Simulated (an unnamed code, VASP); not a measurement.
# TiTe2: VASP beside the unnamed code, part 2 of 3

Wanted: the spread between two codes on one cell, functional and k mesh. The cell is taken from a series of runs on this material, whose earlier steps may have relaxed, scaled, displaced or heated it; both programs get it as it stands.

VASP 6.6.1 and the unnamed code.

So far: Starting point; the unnamed code: zone-centre phonons, PBE, pair 1.

### Step 3. VASP: zone-centre phonons, PBE, pair 1

Level of this step: PBE, no spin polarisation; plane waves and PAW (Ti_sv, Te) (VASP).

The same cell, functional, mesh and smearing now go to VASP, with its own data sets.

Lines of VASP's logs that name or quote its potential files are left out.

Input file INCAR:

```
SYSTEM = TiTe2
PREC = Accurate
ENCUT = 500
EDIFF = 1E-08
NELM = 120
ISMEAR = 1
SIGMA = 0.2
LREAL = .FALSE.
ALGO = Normal
GGA = PE
NBANDS = 18
LASPH = .TRUE.
LORBIT = 11
LWAVE = .FALSE.
LCHARG = .FALSE.
ISIF = 2
LDIPOL = .TRUE.
IDIPOL = 3
DIPOL = 0.5 0.5 0.329
LVHAR = .TRUE.
IBRION = 8
GGA_COMPAT = .FALSE.
NELMDL = -8
KPAR = 2
```

Input file POSCAR:

```
TiTe2
1.0
    3.9041474204      0.0000000000      0.0000000000
   -1.9520737102      3.3810908462      0.0000000000
    0.0000000000      0.0000000000     30.4240000000
Ti Te
1 2
Direct
    0.0000000000      0.0000000000      0.3286878780
    0.3333333333      0.6666666667      0.3837331580
    0.6666666667      0.3333333333      0.2736425980
```

Input file KPOINTS:

```
Automatic mesh
0
Gamma
12 12 1
0 0 0
```

Potentials, in the order of the species: Ti_sv and Te (PBE family, release 64).

Command:

```bash
mpirun -np 2 vasp_std
```

Numbers of over 12 decimals in the logs are rounded to 6 here.

Output:

```text
[banner, memory and clock lines left out]
running    2 mpi-ranks, on    1 nodes
 distrk:  each k-point on    1 cores,    2 groups
 distr:  one band on    1 cores,    1 groups

 POSCAR found type information on POSCAR TiTe
 POSCAR found :  2 types and       3 ions
 LDA part: xc-table for (Slater+PW92), standard interpolation
 POSCAR, INCAR and KPOINTS ok, starting setup
 FFT: planning ... GRIDC
 FFT: planning ... GRID_SOFT
 FFT: planning ... GRID
 WAVECAR not read
 entering main loop
       N       E                     dE             d eps       ncg     rms          rms(c)
DAV:   1     0.144489463326E+03    0.14449E+03   -0.98883E+03   836   0.930E+02
DAV:   2     0.102748454462E+01   -0.14346E+03   -0.14124E+03   922   0.215E+02
DAV:   3    -0.177141272031E+02   -0.18742E+02   -0.18613E+02  1270   0.697E+01
DAV:   4    -0.187638905811E+02   -0.10498E+01   -0.10463E+01   964   0.164E+01
DAV:   5    -0.188690025531E+02   -0.10511E+00   -0.10505E+00  1080   0.402E+00
DAV:   6    -0.188699738915E+02   -0.97134E-03   -0.97113E-03  1000   0.494E-01
DAV:   7    -0.188700119535E+02   -0.38062E-04   -0.38056E-04  1062   0.815E-02
DAV:   8    -0.188700122284E+02   -0.27486E-06   -0.27481E-06  1000   0.828E-03    0.117E+01
DAV:   9    -0.190603226040E+02   -0.19031E+00   -0.45639E+01   782   0.410E+01    0.182E+01
DAV:  10    -0.167419528186E+02    0.23184E+01   -0.54493E+01   868   0.407E+01    0.699E+00
DAV:  11    -0.162885457195E+02    0.45341E+00   -0.14508E+00   766   0.794E+00    0.339E+00
DAV:  12    -0.161633251898E+02    0.12522E+00   -0.19728E+00   952   0.881E+00    0.216E+00
DAV:  13    -0.161566119130E+02    0.67133E-02   -0.91991E-01   852   0.668E+00    0.145E+00
DAV:  14    -0.161226775815E+02    0.33934E-01   -0.20995E-01   812   0.321E+00    0.306E-01
[...]
DAV:  26    -0.161227488462E+02   -0.24057E-05   -0.72326E-08   750   0.700E-04    0.713E-04
DAV:  27    -0.161227500591E+02   -0.12129E-05   -0.32169E-08   648   0.118E-03    0.420E-04
DAV:  28    -0.161227507822E+02   -0.72306E-06   -0.10086E-08   678   0.436E-04    0.449E-04
DAV:  29    -0.161227510998E+02   -0.31765E-06   -0.20661E-09   614   0.199E-04    0.341E-04
DAV:  30    -0.161227512736E+02   -0.17380E-06   -0.19148E-09   626   0.277E-04    0.115E-04
DAV:  31    -0.161227513167E+02   -0.43074E-07    0.10925E-10   542   0.146E-04    0.638E-05
DAV:  32    -0.161227513284E+02   -0.11695E-07    0.70387E-10   432   0.653E-05    0.545E-05
DAV:  33    -0.161227513318E+02   -0.33992E-08    0.78282E-10   430   0.499E-05
   1 F= -.16122751E+02 E0= -.16123862E+02  d E =0.333305E-02
 Linear response reoptimize wavefunctions to high precision
DAV:   1    -0.161227513325E+02   -0.73805E-09    0.80352E-10   440   0.323E-05
DAV:   2    -0.161227513324E+02    0.87311E-10    0.84058E-10   426   0.126E-05
 Linear response DOF=           4
 Linear response progress:
  Degree of freedom:   1/  4
       N       E                     dE             d eps       ncg     rms          rms(c)
RMM:   1    -0.741322635869E+00   -0.74132E+00    0.12754E+01  1571   0.136E+02
RMM:   2    -0.698488375693E+00    0.42834E-01   -0.44447E-01  2659   0.505E+00    0.214E-01
RMM:   3    -0.695244370874E+00    0.32440E-02   -0.23967E-02  3022   0.110E+00    0.111E-01
RMM:   4    -0.695536565648E+00   -0.29219E-03   -0.15327E-02  3540   0.480E-01    0.388E-02
RMM:   5    -0.696910352378E+00   -0.13738E-02   -0.88336E-04  3603   0.158E-01    0.146E-02
RMM:   6    -0.697346704296E+00   -0.43635E-03   -0.28566E-04  3725   0.701E-02    0.664E-03
RMM:   7    -0.697361005945E+00   -0.14302E-04   -0.57803E-05  3661   0.327E-02    0.318E-03
RMM:   8    -0.697383204776E+00   -0.22199E-04   -0.23049E-05  3872   0.165E-02    0.861E-04
RMM:   9    -0.697407775820E+00   -0.24571E-04   -0.15006E-05  4004   0.857E-03    0.302E-04
RMM:  10    -0.697402235559E+00    0.55403E-05   -0.10555E-05  3952   0.507E-03    0.176E-04
RMM:  11    -0.697406914232E+00   -0.46787E-05   -0.85708E-06  4020   0.345E-03    0.796E-05
RMM:  12    -0.697410730696E+00   -0.38165E-05   -0.64960E-06  3959   0.248E-03    0.454E-05
RMM:  13    -0.697409781069E+00    0.94963E-06   -0.54170E-06  4035   0.194E-03    0.417E-05
RMM:  14    -0.697410363342E+00   -0.58227E-06   -0.43312E-06  4036   0.158E-03    0.447E-05
RMM:  15    -0.697410467260E+00   -0.10392E-06   -0.36672E-06  4102   0.135E-03    0.633E-05
RMM:  16    -0.697410924653E+00   -0.45739E-06   -0.29811E-06  3706   0.119E-03    0.609E-05
RMM:  17    -0.697410852858E+00    0.71795E-07   -0.25966E-06  3934   0.106E-03    0.706E-05
RMM:  18    -0.697410852875E+00   -0.17046E-10   -0.20740E-06  4149   0.949E-04    0.761E-05
RMM:  19    -0.697411226302E+00   -0.37343E-06   -0.18269E-06  3312   0.871E-04    0.714E-05
 first order change of Fermi-energy   0.10633E-02
 force on displaced ion       1 direction 1 :  -2.705   0.000   0.000
 Linear response progress:
  Degree of freedom:   2/  4
       N       E                     dE             d eps       ncg     rms          rms(c)
RMM:   1    -0.752747739777E+00   -0.75275E+00    0.21234E+01   696   0.140E+02
RMM:   2    -0.751333652159E+00    0.14141E-02   -0.40423E-01  1170   0.412E+00    0.409E-01
RMM:   3    -0.725227429483E+00    0.26106E-01   -0.73051E-02  1299   0.130E+00    0.264E-01
RMM:   4    -0.721569109646E+00    0.36583E-02   -0.16310E-02  1300   0.519E-01    0.974E-02
RMM:   5    -0.721981046298E+00   -0.41194E-03   -0.13931E-03  1380   0.197E-01    0.502E-02
RMM:   6    -0.722216439686E+00   -0.23539E-03   -0.49492E-04  1503   0.948E-02    0.419E-02
RMM:   7    -0.722761912117E+00   -0.54547E-03   -0.14083E-04  1394   0.566E-02    0.147E-02
RMM:   8    -0.722859902610E+00   -0.97990E-04   -0.67144E-05  1416   0.405E-02    0.120E-02
RMM:   9    -0.722865118926E+00   -0.52163E-05   -0.45235E-05  1450   0.252E-02    0.414E-03
RMM:  10    -0.722966292854E+00   -0.10117E-03   -0.30814E-05  1430   0.180E-02    0.189E-03
RMM:  11    -0.722994599298E+00   -0.28306E-04   -0.48530E-05  1502   0.109E-02    0.138E-03
RMM:  12    -0.723046358709E+00   -0.51759E-04   -0.27121E-05  1408   0.978E-03    0.790E-04
RMM:  13    -0.723057290802E+00   -0.10932E-04   -0.16870E-05  1533   0.742E-03    0.329E-04
RMM:  14    -0.723061921829E+00   -0.46310E-05   -0.13240E-05  1480   0.622E-03    0.225E-04
[...]
RMM:  35    -0.723051728665E+00   -0.45635E-07   -0.58534E-07  1593   0.109E-03    0.123E-04
RMM:  36    -0.723051759705E+00   -0.31039E-07   -0.85237E-07  1433   0.103E-03    0.139E-04
RMM:  37    -0.723051786125E+00   -0.26420E-07   -0.45017E-07  1400   0.973E-04    0.153E-04
RMM:  38    -0.723051810200E+00   -0.24075E-07   -0.66162E-07  1259   0.923E-04    0.167E-04
RMM:  39    -0.723051834558E+00   -0.24358E-07   -0.38059E-07   914   0.875E-04    0.180E-04
RMM:  40    -0.723051855984E+00   -0.21426E-07   -0.59903E-07  1063   0.832E-04    0.192E-04
RMM:  41    -0.723051874843E+00   -0.18859E-07   -0.25540E-07   830   0.791E-04    0.205E-04
RMM:  42    -0.723051893973E+00   -0.19130E-07   -0.53727E-07   873   0.753E-04    0.216E-04
 first order change of Fermi-energy   0.74133E-01
 force on displaced ion       1 direction 3 :   0.000  -0.000 -23.083
 Linear response progress:
  Degree of freedom:   3/  4
       N       E                     dE             d eps       ncg     rms          rms(c)
RMM:   1    -0.438847629643E-01   -0.43885E-01    0.18834E-02  6415   0.106E+00
RMM:   2    -0.426112708978E-01    0.12735E-02   -0.42770E-03  5447   0.337E-01    0.709E-02
RMM:   3    -0.428003974612E-01   -0.18913E-03   -0.70932E-04  6115   0.123E-01    0.408E-02
RMM:   4    -0.428788563993E-01   -0.78459E-04   -0.14393E-04  6688   0.505E-02    0.328E-02
RMM:   5    -0.430251293523E-01   -0.14627E-03   -0.42183E-05  5896   0.349E-02    0.641E-03
RMM:   6    -0.430204697474E-01    0.46596E-05   -0.12178E-05  6365   0.147E-02    0.446E-03
RMM:   7    -0.430187874884E-01    0.16823E-05   -0.31576E-06  6350   0.788E-03    0.265E-03
RMM:   8    -0.430163772072E-01    0.24103E-05   -0.49900E-07  6250   0.439E-03    0.658E-04
RMM:   9    -0.430172660316E-01   -0.88882E-06   -0.20680E-06  7060   0.213E-03    0.327E-04
RMM:  10    -0.430174135737E-01   -0.14754E-06    0.12043E-06  7158   0.980E-04    0.120E-04
RMM:  11    -0.430174796005E-01   -0.66027E-07   -0.47929E-07  6969   0.529E-04    0.549E-05
RMM:  12    -0.430173498377E-01    0.12976E-06    0.49562E-07  7157   0.300E-04    0.266E-05
RMM:  13    -0.430173708535E-01   -0.21016E-07   -0.18855E-07  7125   0.168E-04    0.249E-05
RMM:  14    -0.430173902953E-01   -0.19442E-07    0.20196E-07  7156   0.967E-05    0.640E-06
RMM:  15    -0.430173983263E-01   -0.80310E-08    0.16590E-08  7114   0.588E-05    0.330E-06
 first order change of Fermi-energy   0.37159E-03
 force on displaced ion       2 direction 1 :  -2.672  -0.000   0.001
 Linear response progress:
  Degree of freedom:   4/  4
       N       E                     dE             d eps       ncg     rms          rms(c)
RMM:   1    -0.978688013363E-01   -0.97869E-01   -0.51916E-02  1445   0.200E+00
RMM:   2    -0.756635689061E-01    0.22205E-01   -0.15808E-02  1409   0.509E-01    0.249E-01
RMM:   3    -0.721577688508E-01    0.35058E-02   -0.13050E-02  1380   0.420E-01    0.152E-01
[... 7 lines left out ...]
RMM:  11    -0.714940765788E-01   -0.10764E-04   -0.16339E-06  1620   0.268E-03    0.801E-04
RMM:  12    -0.715142880341E-01   -0.20211E-04   -0.23997E-06  1498   0.248E-03    0.956E-04
RMM:  13    -0.715151538984E-01   -0.86586E-06   -0.12775E-06  1621   0.980E-04    0.478E-04
RMM:  14    -0.715193265457E-01   -0.41726E-05   -0.10751E-06  1506   0.945E-04    0.119E-04
RMM:  15    -0.715205476861E-01   -0.12211E-05   -0.88244E-07  1598   0.593E-04    0.217E-04
RMM:  16    -0.715193788837E-01    0.11688E-05   -0.93994E-07  1566   0.474E-04    0.107E-04
RMM:  17    -0.715186559027E-01    0.72298E-06   -0.41336E-07  1615   0.240E-04    0.570E-05
RMM:  18    -0.715179880545E-01    0.66785E-06   -0.32336E-07  1585   0.157E-04    0.282E-05
RMM:  19    -0.715174789273E-01    0.50913E-06   -0.33507E-07  1575   0.122E-04    0.208E-05
RMM:  20    -0.715172621975E-01    0.21673E-06   -0.87675E-08  1633   0.744E-05    0.756E-06
RMM:  21    -0.715172092907E-01    0.52907E-07   -0.71581E-08  1678   0.505E-05    0.325E-06
RMM:  22    -0.715172177967E-01   -0.85060E-08   -0.40334E-08  1679   0.368E-05    0.249E-06
 first order change of Fermi-energy   0.11120E+00
 force on displaced ion       2 direction 3 :  -0.000   0.000  -2.119
 Linear response finished
```

Parts of OUTCAR (step 3):

```text
ion  position               nearest neighbor table
   1  0.000  0.000  0.329-   3 2.81   2 2.81   3 2.81   2 2.81   3 2.81   2 2.81
   2  0.333  0.667  0.384-   1 2.81   1 2.81   1 2.81
   3  0.667  0.333  0.274-   1 2.81   1 2.81   1 2.81

  LATTYP: Found a hexagonal cell.
 ALAT       =     3.9041474204
 C/A-ratio  =     7.7927385224

 Subroutine GETGRP returns: Found 12 space group operations
 (whereof  6 operations were pure point group operations)

The static configuration has the point symmetry C_3v.
 The point group associated with its full space group is D_3d.

 Found     19 irreducible k-points:

   k-points           NKPTS =     19   k-points in BZ     NKDIM =     19   number of bands    NBANDS=     18

   dimension x,y,z NGX =    28 NGY =   28 NGZ =  224
   dimension x,y,z NGXF=    56 NGYF=   56 NGZF=  448

   ENCUT  =  500.0 eV  36.75 Ry    6.06 a.u.   7.12  7.12 55.47*2*pi/ulx,y,z

   NELECT =      24.0000    total number of electrons

 k-points in reciprocal lattice and weights: Automatic mesh
   0.00000000  0.00000000  0.00000000       0.007
   0.08333333 -0.00000000  0.00000000       0.042
   0.16666667 -0.00000000  0.00000000       0.042
   0.25000000 -0.00000000  0.00000000       0.042
   0.33333333 -0.00000000  0.00000000       0.042
   0.41666667 -0.00000000  0.00000000       0.042
   0.50000000 -0.00000000  0.00000000       0.021
   0.08333333  0.08333333  0.00000000       0.042
   0.16666667  0.08333333  0.00000000       0.083
[...]
0.33333333  0.25000000  0.00000000       0.083
   0.33333333  0.33333333  0.00000000       0.014

 dipolmoment           0.000000      0.000000      0.000000 electrons x Angstroem

 average (electrostatic) potential at core
       1 -84.4643       2 -96.5989       3 -96.5989

  Total       -1.5897067     -1.5897067      0.0156545     -0.0000000      0.0000000      0.0000000
  in kB       -6.3420290     -6.3420290      0.0624526     -0.0000000      0.0000000      0.0000000
  external PRESSURE =      -4.2072018 kB  Pullay stress =       0.0000000 kB

  energy-cutoff  :      500.00
  volume of cell :      401.61
      direct lattice vectors                 reciprocal lattice vectors
     3.904147420  0.000000000  0.000000000     0.256137869  0.147881268  0.000000000
    -1.952073710  3.381090846  0.000000000     0.000000000  0.295762535  0.000000000
     0.000000000  0.000000000 30.424000000     0.000000000  0.000000000  0.032868788

 POSITION                                       TOTAL-FORCE (eV/Angst)
 -----------------------------------------------------------------------------------
      0.00000      0.00000     10.00000         0.000000     -0.000000      0.000000
     -0.00000      2.25406     11.67470        -0.000000      0.000000      0.008302
      1.95207      1.12703      8.32530         0.000000      0.000000     -0.008302
 -----------------------------------------------------------------------------------
    total drift:                               -0.000000     -0.000000      0.000030

 Eigenvectors and eigenvalues of the dynamical matrix
 ----------------------------------------------------

   1 f  =   10.971583 THz    68.936488 2PiTHz  365.972608 cm-1    45.374800 meV
             X         Y         Z           dx          dy          dz
      0.000000  0.000000 10.000000     0.000000   -0.000000    0.990106
     -0.000000  2.254061 11.674698     0.000000   -0.000000   -0.099223
      1.952074  1.127030  8.325302    -0.000000    0.000000   -0.099223

   2 f  =    4.041991 THz    25.396581 2PiTHz  134.826320 cm-1    16.716326 meV
             X         Y         Z           dx          dy          dz
      0.000000  0.000000 10.000000    -0.000001   -0.919253    0.000000
     -0.000000  2.254061 11.674698     0.000000    0.278365   -0.000000
      1.952074  1.127030  8.325302     0.000000    0.278365    0.000000

   3 f  =    4.041991 THz    25.396581 2PiTHz  134.826320 cm-1    16.716326 meV
             X         Y         Z           dx          dy          dz
      0.000000  0.000000 10.000000    -0.919253    0.000001    0.000000
     -0.000000  2.254061 11.674698     0.278365   -0.000000    0.000000
      1.952074  1.127030  8.325302     0.278365   -0.000000   -0.000000

   4 f  =    3.826575 THz    24.043077 2PiTHz  127.640787 cm-1    15.825434 meV
             X         Y         Z           dx          dy          dz
      0.000000  0.000000 10.000000     0.000000   -0.000000   -0.000000
     -0.000000  2.254061 11.674698    -0.000000    0.000000    0.707107
      1.952074  1.127030  8.325302     0.000000   -0.000000   -0.707107

   5 f  =    2.775928 THz    17.441672 2PiTHz   92.595004 cm-1    11.480312 meV
             X         Y         Z           dx          dy          dz
      0.000000  0.000000 10.000000    -0.000000   -0.000000   -0.000000
     -0.000000  2.254061 11.674698    -0.000007    0.707107   -0.000000
      1.952074  1.127030  8.325302     0.000007   -0.707107    0.000000

   6 f  =    2.775928 THz    17.441672 2PiTHz   92.595004 cm-1    11.480312 meV
             X         Y         Z           dx          dy          dz
      0.000000  0.000000 10.000000     0.000000   -0.000000   -0.000000
     -0.000000  2.254061 11.674698     0.707107    0.000007    0.000000
      1.952074  1.127030  8.325302    -0.707107   -0.000007   -0.000000

   7 f/i=    0.016709 THz     0.104983 2PiTHz    0.557338 cm-1     0.069101 meV
             X         Y         Z           dx          dy          dz
      0.000000  0.000000 10.000000    -0.080973   -0.385251   -0.000000
     -0.000000  2.254061 11.674698    -0.133699   -0.636111   -0.000000
      1.952074  1.127030  8.325302    -0.133699   -0.636111    0.000000

   8 f/i=    0.016709 THz     0.104983 2PiTHz    0.557338 cm-1     0.069101 meV
             X         Y         Z           dx          dy          dz
      0.000000  0.000000 10.000000     0.385251   -0.080973    0.000000
     -0.000000  2.254061 11.674698     0.636111   -0.133699    0.000000
      1.952074  1.127030  8.325302     0.636111   -0.133699    0.000000

   9 f/i=    3.012449 THz    18.927773 2PiTHz  100.484469 cm-1    12.458481 meV
             X         Y         Z           dx          dy          dz
      0.000000  0.000000 10.000000     0.000000   -0.000000   -0.140323
     -0.000000  2.254061 11.674698     0.000000   -0.000000   -0.700111
      1.952074  1.127030  8.325302     0.000000   -0.000000   -0.700111

 ELASTIC MODULI CONTR FROM IONIC RELAXATION (kBar)
 Direction    XX          YY          ZZ          XY          YZ          ZX
 --------------------------------------------------------------------------------
 XX         -59.8301    -44.7018    -96.3663     -0.0000     27.3981      0.0000
 YY         -44.7018    -59.8301    -96.3663     -0.0000    -27.3981      0.0000
 ZZ         -96.3663    -96.3663   -177.6771     -0.0000      0.0000      0.0000
 XY          -0.0000     -0.0000     -0.0000     -7.5642     -0.0000     22.6090
 YZ          27.3981    -27.3981      0.0000     -0.0000    -99.2382      0.0000
 ZX           0.0000      0.0000      0.0000     22.6090      0.0000    -67.5772
 --------------------------------------------------------------------------------

 vacuum level on the upper side and lower side of the slab         2.346         2.346
```

This run has no spin polarisation, so a moment on Ti, if there is one, isn't seen. Energies printed during the response cycles are not total energies of the cell.

### Step 4. Side by side

Known differences besides the potentials themselves: the unnamed code cuts the interaction across the vacuum, VASP repeats the sheet with a dipole correction (LDIPOL); the data sets hold 44 valence electrons in the unnamed code (on its PAW soft_1 files) and 24 in VASP; the cutoff is 420 eV in the unnamed code and 500 eV in VASP. Total energies have different zeros and are not compared.

Both answers:

| quantity | unnamed code | VASP | difference |
| --- | --- | --- | --- |
| frequency 9 of the sorted lists (cm⁻¹) | 234.0 | 366.0 | -132.0 |

That frequency is where the two lists differ most. Here are all the zone-centre modes by rising frequency (cm⁻¹; imaginary ones negative). Three are rigid translations and should lie at zero:

| program | modes |
| --- | --- |
| unnamed code | 0.0, 0.0, 0.0, 92.5, 92.5, 127.8, 133.3, 133.3, 234.0 |
| VASP | -100.5, -0.6, -0.6, 92.6, 92.6, 127.6, 134.8, 134.8, 366.0 |

Not compared: the zone-centre modes one by one (VASP has an acoustic mode far from zero). Where the cell holds vacuum, a pressure given here is an average over it and none of the material.

### Correction: the dipole correction in a response run

The input of VASP's phonon run in step 3 combines linear response (IBRION = 8) with the dipole correction (LDIPOL). VASP doesn't warn of that, but in this version the combination can spoil the modes that move atoms along the normal. The modes show it: a free slab can be moved in any direction at no cost, so three of them must be zero, yet only two lie within 10 cm⁻¹ of zero.

The rerun leaves the dipole correction out. Changes to INCAR:

```diff
-LDIPOL = .TRUE.
-IDIPOL = 3
-DIPOL = 0.5 0.5 0.329
-LVHAR = .TRUE.
-KPAR = 2
+KPAR = 8
```

KPAR shares the k points among the ranks. The runs side by side:

| run | LDIPOL |
| --- | --- |
| first run | on |
| rerun | off |
| finite displacements | on |

The modes in cm⁻¹, with imaginary ones negative and each column sorted, so that a row need not be the same vibration throughout:

| no. | first run | rerun | finite displacements | unnamed code, unchanged |
| --- | --- | --- | --- | --- |
| 1 | -100.5 | -0.4 | -0.3 | 0.0 |
| 2 | -0.6 | -0.4 | -0.3 | 0.0 |
| 3 | -0.6 | -0.1 | 0.0 | 0.0 |
| 4 | 92.6 | 92.6 | 92.5 | 92.5 |
| 5 | 92.6 | 92.6 | 92.5 | 92.5 |
| 6 | 127.6 | 127.6 | 127.7 | 127.8 |
| 7 | 134.8 | 134.5 | 134.5 | 133.3 |
| 8 | 134.8 | 134.5 | 134.5 | 133.3 |
| 9 | 366.0 | 233.8 | 233.8 | 234.0 |

Finite displacements (IBRION = 6) are an independent check, and do work with the dipole correction. Row by row, the rerun and that check differ by at most 0.2 cm⁻¹. The first run was on 2 MPI ranks of Intel Xeon Platinum 8259CL at 2.50GHz (Skylake/Cascade Lake), shared host. The new runs used another build of VASP 6.6.1, on 8 MPI ranks of AMD EPYC (Zen 3) in a virtual machine, shared host.

Other runs of this study shared this setting, and were rerun too (modes are numbered from the lowest):

| run | quantity | first | rerun |
| --- | --- | --- | --- |
| PBE phonon run, first cell vector 3.942 Å | mode 1 (cm⁻¹) | -100.5 | -0.4 |
|  | mode 9 (cm⁻¹) | 359.2 | 226.1 |

Row by row, the first run and the rerun differ most at no. 1 (-100.5 against -0.4 cm⁻¹) and no. 9 (366.0 against 233.8 cm⁻¹). Row by row, the rerun and the unnamed code differ by at most 1.2 cm⁻¹. The new values replace the first ones. The other numbers above are still those of the first settings.

(Continued in part 3 of 3.)

[Lines on the potential files, build, host, timing and source positions are cut from VASP's logs without a mark.]

[Logs are printed without paths, hosts, clocks, repeated set-up lines and the standing remarks that a program may print on its own settings, such as how far it seeks lower states.]

[Hosts, paths, dates, database ids (printed as entryN), source tags and the programs' standing remarks are cut or masked in the printed files.]

[VASP runs that did not converge can be left out without a line of their own.]
